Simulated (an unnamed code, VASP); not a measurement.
# ReW (Re-W stack, (100) layers) in two plane-wave programs

One calculation is typed for both programs; each brings its own data sets. How far apart do they land? The cell is taken from a series of runs on this material, whose earlier steps may have relaxed, scaled, displaced or heated it; both programs get it as it stands.

Program: the unnamed code. Level of theory: plane waves, with VASP 6.6.1 beside it; LDA. Results are calculated unless marked as measured.

### Step 1. The structure

The cell holds 2 atoms: 1 Re and 1 W. Its edges and angles: a = 3.010 Å, b = 3.010 Å, c = 27.781 Å, α = 90.0°, β = 90.0°, γ = 90.0°. It derives from ReW. Vacuum lies along c.

### Step 2. VASP: zone-centre phonons, LDA

Second derivatives magnify differences that forces hide, and they need a tight electronic threshold.

Lines of VASP's logs that name or quote its potential files are left out.

The input, INCAR:

```
SYSTEM = ReW
PREC = Accurate
ENCUT = 600
EDIFF = 1E-08
NELM = 120
ISMEAR = -1
SIGMA = 0.1
LREAL = .FALSE.
ALGO = Normal
GGA = CA
NBANDS = 12
LASPH = .TRUE.
LORBIT = 11
LWAVE = .FALSE.
LCHARG = .FALSE.
ISIF = 2
LDIPOL = .TRUE.
IDIPOL = 3
DIPOL = 0.5 0.5 0.234
LVHAR = .TRUE.
IBRION = 8
GGA_COMPAT = .FALSE.
NELMDL = -8
KPAR = 2
```

The input, POSCAR:

```
ReW
1.0
    3.0101462407      0.0000000000      0.0000000000
    0.0000000000      3.0101462407      0.0000000000
    0.0000000000      0.0000000000     27.7813519091
Re W
1 1
Direct
    0.0000000000      0.0000000000      0.2113159232
    0.5000000000      0.5000000000      0.2562883908
```

The input, KPOINTS:

```
Automatic mesh
0
Gamma
16 16 1
0 0 0
```

The projector-augmented-wave data sets are Re and W (LDA family, release 64).

The run is started by

```sh
mpirun -np 2 vasp_std
```

Numbers of over 12 decimals in the logs are rounded to 6 here.

The log of the run:

```text
[banner, memory and clock lines left out]
running    2 mpi-ranks, on    1 nodes
 distrk:  each k-point on    1 cores,    2 groups
 distr:  one band on    1 cores,    1 groups

 POSCAR found type information on POSCAR ReW
 POSCAR found :  2 types and       2 ions
 LDA part: xc-table for (Slater(with rela. corr.)+CA(PZ))
 , standard interpolation
 POSCAR, INCAR and KPOINTS ok, starting setup
 FFT: planning ... GRIDC
 FFT: planning ... GRID_SOFT
 FFT: planning ... GRID
 WAVECAR not read
 entering main loop
       N       E                     dE             d eps       ncg     rms          rms(c)
DAV:   1     0.919600594221E+02    0.91960E+02   -0.37609E+03  1080   0.786E+02
DAV:   2    -0.112342793301E+02   -0.10319E+03   -0.92235E+02  2124   0.258E+02
DAV:   3    -0.250644647647E+02   -0.13830E+02   -0.13002E+02  1640   0.749E+01
DAV:   4    -0.259773720592E+02   -0.91291E+00   -0.87455E+00  1920   0.226E+01
DAV:   5    -0.260027684074E+02   -0.25396E-01   -0.24833E-01  1668   0.267E+00
DAV:   6    -0.260039793568E+02   -0.12109E-02   -0.11851E-02  1792   0.641E-01
DAV:   7    -0.260040687513E+02   -0.89394E-04   -0.88288E-04  1708   0.968E-02
DAV:   8    -0.260040694514E+02   -0.70019E-06   -0.70035E-06  1824   0.113E-02    0.315E+01
DAV:   9    -0.244091721404E+02    0.15949E+01   -0.25444E+00  1668   0.979E+00    0.152E+01
DAV:  10    -0.242247243105E+02    0.18445E+00   -0.23741E+00  1888   0.165E+01    0.383E+00
DAV:  11    -0.240502446409E+02    0.17448E+00   -0.67590E-01  1840   0.705E+00    0.956E-01
DAV:  12    -0.240481826830E+02    0.20620E-02   -0.59190E-02  1756   0.162E+00    0.782E-01
DAV:  13    -0.240408184046E+02    0.73643E-02   -0.32438E-02  1848   0.150E+00    0.131E-01
DAV:  14    -0.240408629660E+02   -0.44561E-04   -0.11446E-03  1600   0.298E-01    0.107E-01
[...]
DAV:  23    -0.240421366415E+02   -0.12142E-04   -0.70709E-07  1332   0.189E-03    0.900E-04
DAV:  24    -0.240421382731E+02   -0.16316E-05   -0.40322E-08  1616   0.722E-04    0.528E-04
DAV:  25    -0.240421409304E+02   -0.26573E-05   -0.91315E-08  1352   0.961E-04    0.666E-05
DAV:  26    -0.240421414698E+02   -0.53938E-06   -0.17668E-08  1348   0.341E-04    0.121E-04
DAV:  27    -0.240421415508E+02   -0.81074E-07   -0.73532E-10  1036   0.168E-04    0.482E-05
DAV:  28    -0.240421416401E+02   -0.89285E-07   -0.19933E-09  1100   0.127E-04    0.293E-05
DAV:  29    -0.240421416599E+02   -0.19821E-07   -0.26460E-10   964   0.108E-04    0.194E-05
DAV:  30    -0.240421416683E+02   -0.83251E-08   -0.10792E-11   884   0.629E-05
   1 F= -.24042142E+02 E0= -.24012998E+02  d E =-.582865E-01
 Linear response reoptimize wavefunctions to high precision
DAV:   1    -0.240421416695E+02   -0.12247E-08    0.44877E-11  1148   0.747E-05
DAV:   2    -0.240421416695E+02    0.45475E-11    0.10510E-10   892   0.271E-05
 Linear response DOF=           4
 Linear response progress:
  Degree of freedom:   1/  4
       N       E                     dE             d eps       ncg     rms          rms(c)
RMM:   1    -0.109737421356E+00   -0.10974E+00    0.17050E-01  2060   0.183E+01
RMM:   2    -0.160861492110E+00   -0.51124E-01   -0.55846E-02  3365   0.200E+00    0.205E-01
RMM:   3    -0.161015544205E+00   -0.15405E-03   -0.34228E-03  3699   0.398E-01    0.123E-01
RMM:   4    -0.161045803569E+00   -0.30259E-04   -0.49278E-04  3746   0.150E-01    0.271E-02
RMM:   5    -0.161127067001E+00   -0.81263E-04   -0.95828E-05  3618   0.798E-02    0.427E-02
RMM:   6    -0.161109327716E+00    0.17739E-04   -0.26757E-05  3472   0.485E-02    0.644E-03
RMM:   7    -0.161111854710E+00   -0.25270E-05   -0.13189E-05  4118   0.173E-02    0.633E-03
RMM:   8    -0.161110840504E+00    0.10142E-05   -0.41090E-07  3605   0.902E-03    0.104E-03
RMM:   9    -0.161109484099E+00    0.13564E-05   -0.81803E-07  4365   0.247E-03    0.531E-04
RMM:  10    -0.161108330323E+00    0.11538E-05   -0.31691E-08  4053   0.885E-04    0.151E-04
RMM:  11    -0.161107975718E+00    0.35461E-06   -0.10940E-07  4372   0.388E-04    0.465E-05
RMM:  12    -0.161107870542E+00    0.10518E-06   -0.64932E-08  4230   0.282E-04    0.164E-05
RMM:  13    -0.161107861021E+00    0.95211E-08   -0.43477E-08  4473   0.239E-04    0.479E-06
 first order change of Fermi-energy  -0.46438E-02
 force on displaced ion       1 direction 1 :  -1.856   0.000  -0.019
 Linear response progress:
  Degree of freedom:   2/  4
       N       E                     dE             d eps       ncg     rms          rms(c)
RMM:   1    -0.166007698879E+00   -0.16601E+00    0.69518E-02  1245   0.170E+01
RMM:   2    -0.206988419128E+00   -0.40981E-01   -0.46559E-02  1883   0.188E+00    0.505E-01
RMM:   3    -0.236826625847E+00   -0.29838E-01   -0.72648E-02  1877   0.212E+00    0.168E+00
RMM:   4    -0.201005823472E+00    0.35821E-01   -0.89921E-03  1672   0.115E+00    0.604E-01
RMM:   5    -0.196845740576E+00    0.41601E-02   -0.14301E-02  1788   0.802E-01    0.240E-01
RMM:   6    -0.197370579634E+00   -0.52484E-03   -0.16636E-03  2145   0.217E-01    0.203E-01
RMM:   7    -0.197274614434E+00    0.95965E-04   -0.20936E-04  1733   0.230E-01    0.136E-01
RMM:   8    -0.197586178068E+00   -0.31156E-03   -0.93878E-05  1801   0.122E-01    0.653E-02
RMM:   9    -0.197653482749E+00   -0.67305E-04   -0.76273E-05  2219   0.427E-02    0.410E-02
RMM:  10    -0.197703578057E+00   -0.50095E-04   -0.79348E-06  2179   0.142E-02    0.259E-02
RMM:  11    -0.197729866617E+00   -0.26289E-04   -0.44587E-06  1914   0.228E-02    0.110E-02
RMM:  12    -0.197776511504E+00   -0.46645E-04   -0.13907E-05  2187   0.274E-02    0.848E-03
RMM:  13    -0.197800709839E+00   -0.24198E-04   -0.28241E-06  2206   0.799E-03    0.948E-03
RMM:  14    -0.197805847797E+00   -0.51380E-05   -0.73846E-07  2111   0.324E-03    0.555E-03
[...]
RMM:  22    -0.197804515648E+00    0.44968E-07   -0.21702E-08  2042   0.463E-04    0.301E-05
RMM:  23    -0.197804685712E+00   -0.17006E-06   -0.32252E-08  2234   0.295E-04    0.299E-05
RMM:  24    -0.197804934324E+00   -0.24861E-06   -0.89586E-08  2260   0.253E-04    0.189E-05
RMM:  25    -0.197805185634E+00   -0.25131E-06    0.58205E-08  2203   0.277E-04    0.272E-05
RMM:  26    -0.197805376697E+00   -0.19106E-06   -0.10466E-07  2191   0.268E-04    0.179E-05
RMM:  27    -0.197805538964E+00   -0.16227E-06    0.27569E-08  2495   0.235E-04    0.138E-05
RMM:  28    -0.197805618371E+00   -0.79407E-07   -0.55467E-08  2297   0.245E-04    0.173E-06
RMM:  29    -0.197805626257E+00   -0.78852E-08   -0.52991E-08  2602   0.234E-04    0.119E-06
 first order change of Fermi-energy  -0.84829E-01
 force on displaced ion       1 direction 3 :  -0.000   0.000 -20.355
 Linear response progress:
  Degree of freedom:   3/  4
       N       E                     dE             d eps       ncg     rms          rms(c)
RMM:   1    -0.116330410855E+00   -0.11633E+00   -0.65210E-02  3426   0.284E+00
RMM:   2    -0.119428264019E+00   -0.30979E-02   -0.36226E-03  3016   0.938E-01    0.186E-01
RMM:   3    -0.119201184199E+00    0.22708E-03   -0.75045E-04  3927   0.166E-01    0.109E-01
RMM:   4    -0.119193950256E+00    0.72339E-05   -0.32045E-04  3957   0.118E-01    0.243E-02
RMM:   5    -0.119194097774E+00   -0.14752E-06   -0.94048E-06  3464   0.364E-02    0.140E-02
RMM:   6    -0.119195113143E+00   -0.10154E-05   -0.35690E-06  3605   0.126E-02    0.723E-03
RMM:   7    -0.119198246876E+00   -0.31337E-05   -0.15711E-06  3580   0.829E-03    0.389E-03
RMM:   8    -0.119199066349E+00   -0.81947E-06    0.27340E-07  3515   0.408E-03    0.629E-04
RMM:   9    -0.119198803486E+00    0.26286E-06   -0.69193E-08  4225   0.129E-03    0.163E-04
RMM:  10    -0.119198481610E+00    0.32188E-06   -0.47186E-08  3785   0.543E-04    0.175E-04
RMM:  11    -0.119198434105E+00    0.47505E-07    0.42391E-08  3933   0.324E-04    0.441E-05
RMM:  12    -0.119198398118E+00    0.35987E-07    0.85726E-08  4138   0.253E-04    0.189E-05
RMM:  13    -0.119198380324E+00    0.17795E-07    0.10315E-07  4380   0.231E-04    0.559E-06
RMM:  14    -0.119198381375E+00   -0.10511E-08   -0.19616E-08  4274   0.232E-04    0.205E-06
 first order change of Fermi-energy   0.37936E-02
 force on displaced ion       2 direction 1 :  -1.855   0.000  -0.005
 Linear response progress:
  Degree of freedom:   4/  4
       N       E                     dE             d eps       ncg     rms          rms(c)
RMM:   1    -0.137783739063E+00   -0.13778E+00    0.23268E-02  1569   0.858E+00
RMM:   2    -0.155545298491E+00   -0.17762E-01   -0.20888E-02  1866   0.132E+00    0.574E-01
RMM:   3    -0.178347856934E+00   -0.22803E-01   -0.63715E-02  2087   0.167E+00    0.129E+00
RMM:   4    -0.146374764828E+00    0.31973E-01   -0.19445E-02  1696   0.140E+00    0.318E-01
RMM:   5    -0.147554712705E+00   -0.11799E-02   -0.59624E-03  1947   0.496E-01    0.420E-01
RMM:   6    -0.147338423152E+00    0.21629E-03   -0.91091E-04  1728   0.307E-01    0.457E-02
RMM:   7    -0.147387906373E+00   -0.49483E-04   -0.88372E-05  2071   0.728E-02    0.143E-02
RMM:   8    -0.147402539988E+00   -0.14634E-04   -0.12942E-05  1972   0.299E-02    0.846E-03
RMM:   9    -0.147457209767E+00   -0.54670E-04   -0.76422E-06  2063   0.160E-02    0.278E-03
RMM:  10    -0.147474976339E+00   -0.17767E-04   -0.17742E-06  2123   0.695E-03    0.160E-03
RMM:  11    -0.147504301998E+00   -0.29326E-04   -0.17018E-06  2124   0.481E-03    0.830E-04
RMM:  12    -0.147516802681E+00   -0.12501E-04   -0.12351E-06  2273   0.260E-03    0.479E-04
RMM:  13    -0.147526065537E+00   -0.92629E-05   -0.84910E-07  2357   0.176E-03    0.226E-04
RMM:  14    -0.147523980406E+00    0.20851E-05   -0.20987E-07  2261   0.982E-04    0.191E-04
[...]
RMM:  19    -0.147517537440E+00   -0.70216E-07   -0.47550E-08  2454   0.277E-04    0.108E-05
RMM:  20    -0.147517835731E+00   -0.29829E-06    0.11224E-07  2432   0.270E-04    0.897E-06
RMM:  21    -0.147518214373E+00   -0.37864E-06   -0.33864E-07  2377   0.269E-04    0.669E-06
RMM:  22    -0.147518460783E+00   -0.24641E-06   -0.80782E-09  2482   0.266E-04    0.158E-06
RMM:  23    -0.147518508766E+00   -0.47982E-07   -0.25830E-07  2467   0.266E-04    0.121E-06
RMM:  24    -0.147518539094E+00   -0.30328E-07   -0.43244E-08  2400   0.264E-04    0.368E-07
RMM:  25    -0.147518541774E+00   -0.26797E-08   -0.21932E-07  2167   0.265E-04    0.295E-07
RMM:  26    -0.147518548884E+00   -0.71103E-08   -0.16311E-08  2241   0.265E-04    0.329E-07
 first order change of Fermi-energy   0.12464E+01
 force on displaced ion       2 direction 3 :  -0.000  -0.000 -17.178
 Linear response finished
```

Parts of OUTCAR (step 2):

```text
ion  position               nearest neighbor table
   1  0.000  0.000  0.211-   2 2.47   2 2.47   2 2.47   2 2.47
   2  0.500  0.500  0.256-   1 2.47   1 2.47   1 2.47   1 2.47

  LATTYP: Found a simple tetragonal cell.
 ALAT       =     3.0101462407
 C/A-ratio  =     9.2292366176

 Subroutine GETGRP returns: Found  8 space group operations
 (whereof  8 operations were pure point group operations)

The static configuration has the point symmetry C_4v.

 Found     45 irreducible k-points:

   k-points           NKPTS =     45   k-points in BZ     NKDIM =     45   number of bands    NBANDS=     12

   dimension x,y,z NGX =    24 NGY =   24 NGZ =  224
   dimension x,y,z NGXF=    48 NGYF=   48 NGZF=  448

   ENCUT  =  600.0 eV  44.10 Ry    6.64 a.u.   6.01  6.01 55.49*2*pi/ulx,y,z

   NELECT =      13.0000    total number of electrons

 k-points in reciprocal lattice and weights: Automatic mesh
   0.00000000  0.00000000  0.00000000       0.004
   0.06250000  0.00000000  0.00000000       0.016
   0.12500000  0.00000000  0.00000000       0.016
   0.18750000  0.00000000  0.00000000       0.016
   0.25000000  0.00000000  0.00000000       0.016
   0.31250000  0.00000000  0.00000000       0.016
   0.37500000  0.00000000  0.00000000       0.016
   0.43750000  0.00000000  0.00000000       0.016
   0.50000000  0.00000000  0.00000000       0.008
[...]
0.50000000  0.43750000  0.00000000       0.016
   0.50000000  0.50000000  0.00000000       0.004

 dipolmoment           0.000000      0.000000      0.001799 electrons x Angstroem

 average (electrostatic) potential at core
       1 -50.1381       2 -48.6022

  Total       -0.6509108     -0.6509108      0.0202287      0.0000000      0.0000000      0.0000000
  in kB       -4.1428906     -4.1428906      0.1287510      0.0000000      0.0000000      0.0000000
  external PRESSURE =      -2.7190101 kB  Pullay stress =       0.0000000 kB

  energy-cutoff  :      600.00
  volume of cell :      251.73
      direct lattice vectors                 reciprocal lattice vectors
     3.010146241  0.000000000  0.000000000     0.332209773  0.000000000  0.000000000
     0.000000000  3.010146241  0.000000000     0.000000000  0.332209773  0.000000000
     0.000000000  0.000000000 27.781351909     0.000000000  0.000000000  0.035995369

 POSITION                                       TOTAL-FORCE (eV/Angst)
 -----------------------------------------------------------------------------------
      0.00000      0.00000      5.87064         0.000000      0.000000     -0.019871
      1.50507      1.50507      7.12004         0.000000      0.000000      0.019871
 -----------------------------------------------------------------------------------
    total drift:                                0.000000     -0.000000     -0.000073

 Eigenvectors and eigenvalues of the dynamical matrix
 ----------------------------------------------------

   1 f  =    7.045617 THz    44.268920 2PiTHz  235.016500 cm-1    29.138319 meV
             X         Y         Z           dx          dy          dz
      0.000000  0.000000  5.870642    -0.000000   -0.000000    0.734174
      1.505073  1.505073  7.120038     0.000000    0.000000   -0.678961

   2 f  =    2.214059 THz    13.911345 2PiTHz   73.853068 cm-1     9.156609 meV
             X         Y         Z           dx          dy          dz
      0.000000  0.000000  5.870642     0.704868   -0.000000    0.000000
      1.505073  1.505073  7.120038    -0.709338    0.000000    0.000000

   3 f  =    2.214059 THz    13.911345 2PiTHz   73.853068 cm-1     9.156609 meV
             X         Y         Z           dx          dy          dz
      0.000000  0.000000  5.870642    -0.000000    0.704868    0.000000
      1.505073  1.505073  7.120038    -0.000000   -0.709338    0.000000

   4 f/i=    0.000054 THz     0.000336 2PiTHz    0.001785 cm-1     0.000221 meV
             X         Y         Z           dx          dy          dz
      0.000000  0.000000  5.870642    -0.000000   -0.709338   -0.000000
      1.505073  1.505073  7.120038    -0.000000   -0.704868    0.000000

   5 f/i=    0.000054 THz     0.000336 2PiTHz    0.001785 cm-1     0.000221 meV
             X         Y         Z           dx          dy          dz
      0.000000  0.000000  5.870642     0.709338   -0.000000   -0.000000
      1.505073  1.505073  7.120038     0.704868   -0.000000    0.000000

   6 f/i=    0.297755 THz     1.870848 2PiTHz    9.932029 cm-1     1.231414 meV
             X         Y         Z           dx          dy          dz
      0.000000  0.000000  5.870642     0.000000    0.000000   -0.678961
      1.505073  1.505073  7.120038    -0.000000    0.000000   -0.734174

 ELASTIC MODULI CONTR FROM IONIC RELAXATION (kBar)
 Direction    XX          YY          ZZ          XY          YZ          ZX
 --------------------------------------------------------------------------------
 XX        -211.7854   -211.7854   -192.2413      0.0000     -0.0000     -0.0000
 YY        -211.7854   -211.7854   -192.2413      0.0000     -0.0000     -0.0000
 ZZ        -192.2413   -192.2413   -174.5007      0.0000     -0.0000     -0.0000
 XY           0.0000      0.0000      0.0000     -0.0000     -0.0000      0.0000
 YZ          -0.0000     -0.0000     -0.0000     -0.0000     -4.4804     -0.0000
 ZX          -0.0000     -0.0000     -0.0000      0.0000     -0.0000    -13.6910
 --------------------------------------------------------------------------------

 vacuum level on the upper side and lower side of the slab         1.580         1.544
```

This run has no spin polarisation. Its electron count is odd, so without a moment it is a metal by construction. Energies printed during the response cycles are not total energies of the cell. The data sets Re and W keep the semicore shell frozen, which is cheaper and a little less accurate.

### Going back: the dipole correction in a response run

The input of VASP's phonon run in step 2 combines linear response (IBRION = 8) with the dipole correction (LDIPOL). VASP doesn't warn of that, but in this version the combination can spoil the modes that move atoms along the normal.

The rerun leaves the dipole correction out. Changes to INCAR:

```diff
-LDIPOL = .TRUE.
-IDIPOL = 3
-DIPOL = 0.5 0.5 0.234
-LVHAR = .TRUE.
-KPAR = 2
+KPAR = 4
```

KPAR shares the k points among the ranks. The runs side by side:

| run | LDIPOL |
| --- | --- |
| first run | on |
| rerun | off |
| finite displacements | on |

The modes in cm⁻¹, with imaginary ones negative and each column sorted, so that a row need not be the same vibration throughout:

| no. | first run | rerun | finite displacements |
| --- | --- | --- | --- |
| 1 | -9.9 | 0.0 | 0.0 |
| 2 | 0.0 | 0.0 | 0.0 |
| 3 | 0.0 | 0.0 | 0.0 |
| 4 | 73.9 | 73.8 | 73.5 |
| 5 | 73.9 | 73.8 | 73.5 |
| 6 | 235.0 | 234.1 | 234.3 |

Finite displacements (IBRION = 6) are an independent check, and do work with the dipole correction. Row by row, the rerun and that check differ by at most 0.4 cm⁻¹. The first run was on 2 MPI ranks of Intel Xeon Platinum 8559C (Emerald Rapids), shared host. The new runs used another build of VASP 6.6.1, on 4 MPI ranks of AMD EPYC (Zen 3) in a virtual machine, shared host.

Row by row, the first run and the rerun differ most at no. 1 (-9.9 against 0.0 cm⁻¹). These values supersede the first ones. Other numbers and conclusions above still rest on the first settings, and may be off too.

(Continued in part 2 of 2.)

[Lines on the potential files, build, host, timing and source positions are cut from VASP's logs without a mark.]

[Logs are printed without paths, hosts, clocks, repeated set-up lines and the standing remarks that a program may print on its own settings, such as how far it seeks lower states.]

[Hosts, paths, dates, database ids (printed as entryN), source tags and the programs' standing remarks are cut or masked in the printed files.]

[VASP runs that did not converge can be left out without a line of their own.]
